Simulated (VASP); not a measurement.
# GW-BSE spectrum of PbI2

Aim: the optical spectrum of PbI2 with the electron-hole interaction. The cell is of the CdI2 type, one of the forms listed for this formula, which need not be the common one. The start is a cell from a database of measured crystal structures.

Calculated with VASP 6.6.1; PBE; plane waves and PAW (Pb_d_GW, I_GW), in the first sound run; inputs show where later runs differ.

This is a report of a sequence of runs, with most program output left out.

## Step 1: The structure

The structure is trigonal, space group P-3m1 (No. 164). Conventional cell: a = 4.555 Å, b = 4.555 Å, c = 6.977 Å, α = 90.00°, β = 90.00°, γ = 120.00°. Pb has 6 I at 3.21 Å nearest. Nearest to I lie 3 Pb at 3.21 Å. Farther neighbours and most contacts between anions are not listed.

## Step 2: Ground state

The orbitals come from a self-consistent PBE run with a tight EDIFF and a narrow smearing. KPOINTS_OPT adds the bands along a path, which shows whether the mesh holds the band edges.

Input file INCAR:

```
SYSTEM = PbI2
PREC = Accurate
ENCUT = 300
EDIFF = 1E-08
NELM = 100
ISMEAR = 0
SIGMA = 0.01
LREAL = .FALSE.
ALGO = Normal
GGA = PE
NBANDS = 21
LORBIT = 11
LWAVE = .TRUE.
LCHARG = .FALSE.
KPAR = 8
```

Input file POSCAR:

```
PbI2
1.0
    4.5550000000      0.0000000000      0.0000000000
   -2.2775000000      3.9447457142      0.0000000000
    0.0000000000      0.0000000000      6.9770000000
Pb I
1 2
Direct
    0.0000000000      0.0000000000      0.0000000000
    0.3333333333      0.6666666667      0.2650000000
    0.6666666667      0.3333333333      0.7350000000
```

Input file KPOINTS:

```
Automatic mesh
0
Gamma
6 6 4
0 0 0
```

Input file KPOINTS_OPT:

```
Line mode
12
Line-mode
Reciprocal
  0.00000000   0.00000000   0.00000000 GAMMA
  0.50000000   0.00000000   0.00000000 M

  0.50000000   0.00000000   0.00000000 M
  0.33333333   0.33333333   0.00000000 K

  0.33333333   0.33333333   0.00000000 K
  0.00000000   0.00000000   0.00000000 GAMMA

  0.00000000   0.00000000   0.00000000 GAMMA
  0.00000000   0.00000000   0.50000000 A

  0.00000000   0.00000000   0.50000000 A
  0.50000000   0.00000000   0.50000000 L

  0.50000000   0.00000000   0.50000000 L
  0.33333333   0.33333333   0.50000000 H

  0.33333333   0.33333333   0.50000000 H
  0.00000000   0.00000000   0.50000000 A

  0.50000000   0.00000000   0.50000000 L
  0.50000000   0.00000000   0.00000000 M

  0.33333333   0.33333333   0.00000000 K
  0.33333333   0.33333333   0.50000000 H
```

The projector-augmented-wave data sets are Pb_d_GW and I_GW (PBE family, release 64).

Launch:

```sh
> mpirun -np 8 vasp_std
```

Elapsed: 9.4 s, on 8 MPI ranks of Intel Xeon 6975P-C (Granite Rapids), shared host; peak memory 1.8 GiB; 71 s of CPU time.

Numbers from this step:

* free energy (TOTEN): -8.541 eV
* Fermi energy: 2.105 eV
* pressure: 1.534 GPa
* least gap on mesh and path: 2.209 eV
* least direct gap on mesh and path: 2.209 eV

The highest empty bands on the path are converged less tightly, to about 0.1 eV. The electronic bands at the labelled points (eV, zero at the valence-band top; v1 is the highest filled band, c1 the lowest empty one):

```tsv
point	v4	v3	v2	v1	c1	c2	c3	c4
Γ	-1.03	-0.93	-0.93	-0.71	2.45	3.35	3.35	6.40
0.45 of the way	-1.65	-0.73	-0.71	-0.21	2.81	3.60	3.60	5.99
M	-2.10	-1.57	-0.78	-0.38	2.86	3.70	4.75	5.08
0.45 of the way	-2.31	-1.51	-1.23	-0.48	3.49	3.91	4.70	5.48
K	-2.33	-1.62	-1.62	-0.69	4.31	4.31	4.59	6.42
0.55 of the way	-1.30	-1.24	-0.68	-0.23	3.22	3.42	3.78	6.17
Γ	-1.03	-0.93	-0.93	-0.71	2.45	3.35	3.35	6.40
0.45 of the way	-1.11	-0.83	-0.83	-0.31	2.35	3.27	3.27	6.52
A	-1.16	-0.75	-0.75	0.00	2.21	3.17	3.17	6.42
0.45 of the way	-1.50	-1.35	-0.95	-0.38	3.09	3.70	3.96	6.14
L	-1.73	-1.35	-1.14	-0.66	3.23	3.74	4.16	5.81
0.45 of the way	-2.14	-0.95	-0.87	-0.44	3.35	3.74	3.94	6.26
H	-2.68	-0.77	-0.77	-0.08	3.37	3.37	4.17	7.06
0.55 of the way	-1.71	-1.22	-1.06	-0.21	3.11	3.85	4.01	6.17
A	-1.16	-0.75	-0.75	0.00	2.21	3.17	3.17	6.42
jump to L	-1.73	-1.35	-1.14	-0.66	3.23	3.74	4.16	5.81
0.45 of the way	-1.99	-1.08	-0.97	-0.79	3.13	3.96	4.10	5.48
M	-2.10	-1.57	-0.78	-0.38	2.86	3.70	4.75	5.08
jump to K	-2.33	-1.62	-1.62	-0.69	4.31	4.31	4.59	6.42
0.45 of the way	-2.50	-1.22	-1.22	-0.42	3.89	3.89	4.41	6.61
H	-2.68	-0.77	-0.77	-0.08	3.37	3.37	4.17	7.06
```

Of the projections kept (Pb, I), the largest for each band there, as a share of the weight inside these atoms' spheres; weight between the spheres isn't counted:

```tsv
point	v4	v3	v2	v1	c1	c2	c3	c4
Γ	I 0.90	I 0.98	I 0.98	I 0.92	Pb 0.62	Pb 0.74	Pb 0.74	I 0.58
M	I 0.85	I 0.91	I 0.98	I 0.83	Pb 0.60	Pb 0.63	I 0.55	I 0.78
K	I 0.81	I 0.97	I 0.97	I 0.77	I 0.55	I 0.55	Pb 0.53	I 0.85
Γ	I 0.90	I 0.98	I 0.98	I 0.92	Pb 0.62	Pb 0.74	Pb 0.74	I 0.58
A	I 0.91	I 0.98	I 0.98	I 0.78	Pb 0.71	Pb 0.77	Pb 0.77	I 0.75
L	I 0.84	I 0.87	I 0.98	I 0.86	I 0.58	Pb 0.62	Pb 0.58	I 0.71
```

The cell has a gap of 2.21 eV on mesh and path. Spin-orbit coupling is left out, which can shift or reorder these edges. Forces of up to 0.17 eV/Å remain in these settings.

## Step 3: Empty bands

The next step needs empty bands that the ground-state run didn't converge, so the Hamiltonian is diagonalised exactly for NBANDS bands, in a single step. LOPTICS writes the k-derivatives of the orbitals (WAVEDER), which give the long-wavelength limit of the screening.

Input file INCAR:

```
SYSTEM = PbI2
PREC = Accurate
ENCUT = 300
ISMEAR = 0
SIGMA = 0.01
LREAL = .FALSE.
GGA = PE
NBANDS = 288
ALGO = Exact
NELM = 1
LWAVE = .TRUE.
LCHARG = .FALSE.
LOPTICS = .TRUE.
NEDOS = 1000
CSHIFT = 0.1
```

POSCAR is that of step 2.

KPOINTS is that of step 2.

Launch:

```sh
> mpirun -np 8 vasp_std
```

Wall time 17 s (8 MPI ranks); peak memory 2.5 GiB.

The gap is read on the k-mesh alone, so it is an upper bound where the band edges lie off the mesh, and a coarse mesh can show a gap where there is none.

This step gave:

| Quantity | Value |
| --- | --- |
| gap on the k-mesh | 2.209 eV |
| least direct gap on the k-mesh | 2.209 eV |

WAVECAR now holds 288 bands for 30 electrons. Its independent-particle dielectric tensor has xx, yy, zz = 7.3, 7.3, 6.9 on this mesh. It isn't tested for convergence in mesh or bands and lacks local fields, and at a small direct gap a coarse mesh makes it too large, which overscreens the GW step.

## Step 4: G0W0

This step: G0W0 on PBE; plane waves and PAW (Pb_d_GW, I_GW) (VASP 6.6.1).

One pass of GW corrects the levels to first order, with G and W from the starting orbitals. LWAVE keeps the quasiparticle levels in WAVECAR, and the W files hold the screened interaction for the next step.

Input file INCAR:

```
SYSTEM = PbI2
PREC = Accurate
ENCUT = 300
ISMEAR = 0
SIGMA = 0.01
LREAL = .FALSE.
GGA = PE
NBANDS = 288
ALGO = EVGW0
NELMGW = 1
ENCUTGW = 100
NOMEGA = 48
PRECFOCK = Fast
NBANDSGW = 24
LWAVE = .TRUE.
LCHARG = .FALSE.
```

POSCAR is that of step 3.

KPOINTS is that of step 3.

Launch:

```sh
> mpirun -np 8 vasp_std
```

It took 8.2 min on 8 MPI ranks; peak memory 4 GiB; 62 min of CPU time.

Numbers from this step:

| Property | Result |
| --- | --- |
| quasiparticle gap on the mesh | 3.749 eV |
| smallest direct quasiparticle gap on the mesh | 3.749 eV |
| gap of the starting orbitals on the mesh | 2.209 eV |

GW takes the gap from 2.209 to 3.749 eV. Spin-orbit coupling is left out. The value holds for 288 bands, ENCUTGW = 100 eV and this mesh, and isn't shown to be converged in them. VASP warns that the automatic setting of its frequency mesh failed and advises more k points, so the value is in doubt.

## Step 5: BSE, Tamm-Dancoff

This step: BSE on G0W0 on PBE; plane waves and PAW (Pb_d_GW, I_GW) (VASP 6.6.1).

The Bethe-Salpeter equation adds the screened attraction of electron and hole to the quasiparticle pairs; ANTIRES = 0 leaves out the coupling to antiresonant pairs.

Input file INCAR:

```
SYSTEM = PbI2
PREC = Accurate
ENCUT = 300
ISMEAR = 0
SIGMA = 0.01
LREAL = .FALSE.
GGA = PE
NBANDS = 288
ALGO = BSE
NBANDSO = 5
NBANDSV = 4
OMEGAMAX = 25
NEDOS = 1000
CSHIFT = 0.1
PRECFOCK = Fast
LWAVE = .FALSE.
LCHARG = .FALSE.
ENCUTGW = 100
ANTIRES = 0
```

POSCAR is that of step 4.

KPOINTS is that of step 4.

Launch:

```sh
> mpirun -np 8 vasp_std
```

The job ended after 15 s (8 MPI ranks; peak memory 4.6 GiB; 1.9 min of CPU time).

This step gave:

```yaml
lowest_excitation: 3.385 eV
```

The imaginary dielectric function has structure finer than the step of the table below, so its rows give means over 1 eV, whole bins alone (the curve runs from 0 to 25 eV). Peaks (eV: height): xx 4.5: 31.3; zz 5.9: 8.09, 9.4: 21.1.

From 5 filled and 4 empty bands alone, without any pair above OMEGAMAX = 25 eV, so strength is missing wherever others contribute; lines are broadened by CSHIFT, which also makes the tail under the first line. The imaginary dielectric function by photon energy; means over each step:

```tsv
photon energy (eV)	xx	zz
1	0.0493	0.0155
2	0.143	0.0396
3	0.560	0.180
4	14.6	1.08
5	11.1	3.90
6	2.86	5.97
7	1.39	3.44
8	1.63	3.36
9	2.45	7.54
10	0.418	6.92
11	0.0760	0.366
12	0.0331	0.104
13	0.0198	0.0533
14	0.0140	0.0328
15	0.0105	0.0223
16	0.00812	0.0161
17	0.00645	0.0121
18	0.00524	0.00946
19	0.00432	0.00756
20	0.00362	0.00615
21	0.00306	0.00509
22	0.00261	0.00427
23	0.00225	0.00363
24	0.00195	0.00311
```

Some of the lowest 40 states alone, with states under 2.5 meV apart joined, scaled to the strongest line shown. Exciton lines, with heights relative to the strongest:

```tsv
position (eV)	lines merged	oscillator strength
3.385	1	1.3
3.795	2	0.6
3.932	4	58
3.953	1	0.0
3.960	1	2.7
4.163	2	100
4.239	2	0.0
4.242	2	64
4.265	1	0.0
4.279	1	0.8
4.316	2	16
4.325	3	0.0
4.360	3	0.4
4.379	1	0.0
4.383	2	63
4.421	2	5.1
4.434	2	0.0
4.443	1	6.3
4.455	3	0.0
```

The lowest excitation lies at 3.385 eV, -363 meV against the direct gap of these orbitals, a distance that this coarse mesh makes far too large. Peak heights aren't converged with the mesh, least of all at the onset.

## Step 6: Without the electron-hole attraction

This step: BSE on G0W0 on PBE, without the electron-hole attraction; plane waves and PAW (Pb_d_GW, I_GW) (VASP 6.6.1).

LADDER = .FALSE. removes the attraction and keeps the local fields, which shows what the attraction does.

Changes to INCAR since step 5:

```diff
@@ -19 +19,2 @@
 ANTIRES = 0
+LADDER = .FALSE.
```

POSCAR is that of step 5.

KPOINTS is that of step 5.

Launch:

```sh
> mpirun -np 8 vasp_std
```

Wall time 8.8 s (8 MPI ranks); peak memory 3.1 GiB.

This step gave:

```yaml
lowest_excitation: 3.754 eV
```

The imaginary dielectric function has structure finer than the step of the table below, so its rows give means over 1 eV, whole bins alone (the curve runs from 0 to 25 eV). Peaks (eV: height): xx 5.4: 14.1, 6.1: 13.2, 9.7: 4.62; zz 11.0: 51.4.

From 5 filled and 4 empty bands alone, without any pair above OMEGAMAX = 25 eV, so strength is missing wherever others contribute; lines are broadened by CSHIFT, which also makes the tail under the first line. Imaginary dielectric function against photon energy; means over each step:

```tsv
photon energy (eV)	xx	zz
1	0.0217	0.00898
2	0.0537	0.0213
3	0.126	0.0494
4	0.698	0.311
5	8.25	1.43
6	11.4	4.24
7	6.73	3.16
8	2.86	2.11
9	1.75	1.74
10	2.83	2.89
11	0.496	15.9
12	0.0719	0.812
13	0.0359	0.173
14	0.0231	0.0775
15	0.0163	0.0444
16	0.0122	0.0289
17	0.00946	0.0203
18	0.00755	0.0150
19	0.00613	0.0115
20	0.00505	0.00906
21	0.00423	0.00731
22	0.00359	0.00602
23	0.00307	0.00502
24	0.00266	0.00425
```

The lowest excitation lies at 3.754 eV, +369 meV against the Tamm-Dancoff singlet. Peak heights aren't converged with the mesh, least of all at the onset.

## Step 7: Independent quasiparticles

This step: BSE on G0W0 on PBE, independent quasiparticles; plane waves and PAW (Pb_d_GW, I_GW) (VASP 6.6.1).

With LADDER and LHARTREE off the pairs don't interact at all, so the lowest line must equal the direct gap.

Changes to INCAR since step 6:

```diff
@@ -20 +20,2 @@
 LADDER = .FALSE.
+LHARTREE = .FALSE.
```

POSCAR is that of step 6.

KPOINTS is that of step 6.

Launch:

```sh
> mpirun -np 8 vasp_std
```

It took 4 s on 8 MPI ranks; peak memory 3.1 GiB.

This step gave:

```yaml
lowest_excitation: 3.749 eV
```

The imaginary dielectric function has structure finer than the step of the table below, so its rows give means over 1 eV, whole bins alone (the curve runs from 0 to 25 eV). Peaks (eV: height): xx 5.3: 17.7, 9.5: 3.79; zz 5.9: 21.6.

From 5 filled and 4 empty bands alone, without any pair above OMEGAMAX = 25 eV, so strength is missing wherever others contribute; lines are broadened by CSHIFT, which also makes the tail under the first line. Table of imaginary dielectric function by photon energy; means over each step:

```tsv
photon energy (eV)	xx	zz
1	0.0243	0.0209
2	0.0607	0.0519
3	0.146	0.128
4	0.847	0.882
5	10.7	5.04
6	12.0	15.1
7	5.16	6.88
8	2.20	1.61
9	2.09	1.36
10	1.77	1.54
11	0.277	0.238
12	0.0551	0.0498
13	0.0302	0.0277
14	0.0202	0.0187
15	0.0146	0.0136
16	0.0111	0.0104
17	0.00864	0.00811
18	0.00692	0.00652
19	0.00566	0.00533
20	0.00468	0.00442
21	0.00394	0.00372
22	0.00335	0.00316
23	0.00288	0.00270
24	0.00249	0.00235
```

The lowest excitation lies at 3.749 eV, +363 meV against the Tamm-Dancoff singlet. Peak heights aren't converged with the mesh, least of all at the onset.

## Step 8: Summary

This step: BSE on G0W0 on PBE; plane waves and PAW (VASP 6.6.1).

No new run; the numbers come from the runs before.

Cost is wall time times ranks on a shared host, for this step alone, without the steps before it. Excitations by level:

```tsv
level	first excitation (eV)	cost (core minutes)
BSE, Tamm-Dancoff	3.385	1.97
without the electron-hole attraction	3.754	1.17
independent quasiparticles	3.749	0.53
```

## Step 9: Outcome

| Property | Result |
| --- | --- |
| BSE, Tamm-Dancoff | lowest vertical excitation 3.385 eV; direct gap 3.749 eV |
| without the electron-hole attraction | lowest vertical excitation 3.754 eV; direct gap 3.749 eV |
| independent quasiparticles | lowest vertical excitation 3.749 eV; direct gap 3.749 eV |

In words: The Bethe-Salpeter equation puts the lowest vertical singlet excitation at 3.385 eV, 0.36 eV below the direct gap of 3.749 eV; the states within 10 meV of it carry 1 % of the strength of the strongest such group among the lowest 40 states. The attraction moves the centre of weight of eps2 xx over the computed range by -1.40 eV against the run without the attraction, a shift that holds the same mesh error. The binding energy was not obtained: in a well-screened crystal the exciton spreads over many cells, and on this mesh its distance from the gap is set by the mesh and is far too large. On such a mesh the heights of single peaks aren't converged either. Bands, response cutoff and mesh of the GW step weren't tested in this session. Only the bands set by NBANDSO and NBANDSV form pairs, and any pair above OMEGAMAX = 25 eV is dropped, so the spectrum is that of this window; the window can cut degenerate bands, and the ratio of directions in the curves is that of the window, not of the crystal. VASP warned in the GW step that its automatic frequency mesh may not suit quasiparticle energies. Spin-orbit coupling is left out; with Pb and I in the cell it can split or shift band edges, by an amount that depends on which atoms form them and isn't tested here, and in small-gap compounds of such heavy atoms it can invert the bands. The atoms weren't relaxed and carry forces of up to 0.17 eV/Å at PBE in the first static run, so the numbers belong to the given coordinates, and a relaxation would change them. Not tabulated here, as repeats of values shown or as unfit to read for their mesh, reference level or band range: eps2 curves (empty bands); eps1 curves and static values (BSE, empty bands, independent quasiparticles, without the electron-hole attraction); exciton binding energies (BSE); line lists of runs without attraction (independent quasiparticles, without the electron-hole attraction).

## A fault in the set-up: too few frequencies

The log of the run of step 4 flags a fault:

```text
 -----------------------------------------------------------------------------
|                                                                             |
|           W    W    AA    RRRRR   N    N  II  N    N   GGGG   !!!           |
|           W    W   A  A   R    R  NN   N  II  NN   N  G    G  !!!           |
|           W    W  A    A  R    R  N N  N  II  N N  N  G       !!!           |
|           W WW W  AAAAAA  RRRRR   N  N N  II  N  N N  G  GGG   !            |
|           WW  WW  A    A  R   R   N   NN  II  N   NN  G    G                |
|           W    W  A    A  R    R  N    N  II  N    N   GGGG   !!!           |
|                                                                             |
|     Automatic setting of frequency mesh for GW failed. Frequency mesh       |
|     properly not suitable for determining QP energies. Consider             |
|     increasing number of kpoints.                                           |
|                                                                             |
 -----------------------------------------------------------------------------
```

The input set NOMEGA = 48 and nothing else about the grid, which reaches 254 eV with a spacing of 1.87 eV near 10 eV. Its first step, 1.96 eV, is too large beside a starting gap of 2.21 eV. The warning suggests more k points, but the grid itself can be refined on the same mesh. A coarse grid also brings a wide broadening, because the default CSHIFT goes as OMEGAMAX/NOMEGA, and that shifts the quasiparticle levels.

The cure is more frequencies, with the end of the grid's dense part (OMEGAMAX) set by hand. CSHIFT is fixed as well, or the broadening would change with every grid. After a fresh ground state and empty bands, the GW step runs with these changes:

```diff
-NOMEGA = 48
+NOMEGA = 384
+MAXMEM = 1400
+OMEGAMAX = 30
+CSHIFT = 0.2
```

MAXMEM only caps each rank's memory. All runs of the test:

| run | NOMEGA | OMEGAMAX (eV) | CSHIFT (eV) | spacing near 10 eV (eV) | grid warning | gap (eV) | wall time |
| --- | --- | --- | --- | --- | --- | --- | --- |
| first run | 48 | default | default | 1.87 | yes | 3.749 | 8.2 min |
| the same again | 48 | default | default | 1.87 | yes | 3.749 | 10 min |
| test | 192 | 30 | 0.4 | 0.30 | no | 3.033 | 12 min |
| test | 192 | 30 | 0.2 | 0.30 | no | 3.018 | 13 min |
| rerun | 384 | 30 | 0.2 | 0.15 | no | 3.019 | 11 min |

Doubling the grid from 192 to 384 points moves the gap by 2 meV, and the warning is gone. Halving the broadening from 0.4 to 0.2 eV moves it by 16 meV. So the frequency integration is now good to about 0.02 eV. Differences are taken before rounding. The first run was on 8 MPI ranks of Intel Xeon 6975P-C (Granite Rapids), shared host. The new runs used another build of VASP 6.6.1, on 16 MPI ranks of AMD EPYC (Zen 4) in a virtual machine, shared host.

The Bethe-Salpeter steps read the quasiparticle levels and the screening, so they were run again on the new ones:

| step | lowest excitation, first (eV) | rerun (eV) | below the direct gap, first (eV) | below it, rerun (eV) | wall time |
| --- | --- | --- | --- | --- | --- |
| BSE, Tamm-Dancoff | 3.385 | 2.744 | 0.363 | 0.276 | 15 s → 30 s |
| without the electron-hole attraction | 3.754 | 3.024 | -0.005 | -0.005 | 8.8 s → 21 s |
| independent quasiparticles | 3.749 | 3.019 | 0.000 | 0.000 | 4 s → 7.3 s |

The quasiparticle gap on this mesh is 3.02 eV, not 3.75 eV: the first grid put it 0.73 eV (24 %) too high. The GW correction to the starting gap is +0.81 eV in place of +1.54 eV. Anything else that rests on VASP's first quasiparticle levels still carries the first grid's error. The reruns keep the bands, response cutoff and k mesh of the first, so they say nothing about convergence in those.

[Lines on the potential files, build, host, timing and source positions are cut from VASP's logs without a mark.]

[Logs are printed without paths, hosts, clocks, repeated set-up lines and the standing remarks that a program may print on its own settings, such as how far it seeks lower states.]

[Hosts, paths, dates, database ids (printed as entryN), source tags and the programs' standing remarks are cut or masked in the printed files.]

[Pressures printed for these runs are not shown converged in the cutoff: they can be off by several GPa and have the wrong sign.]

[In band tables of VASP the shares of atoms and orbitals are scaled to a sum of 1 inside the atoms' spheres.]
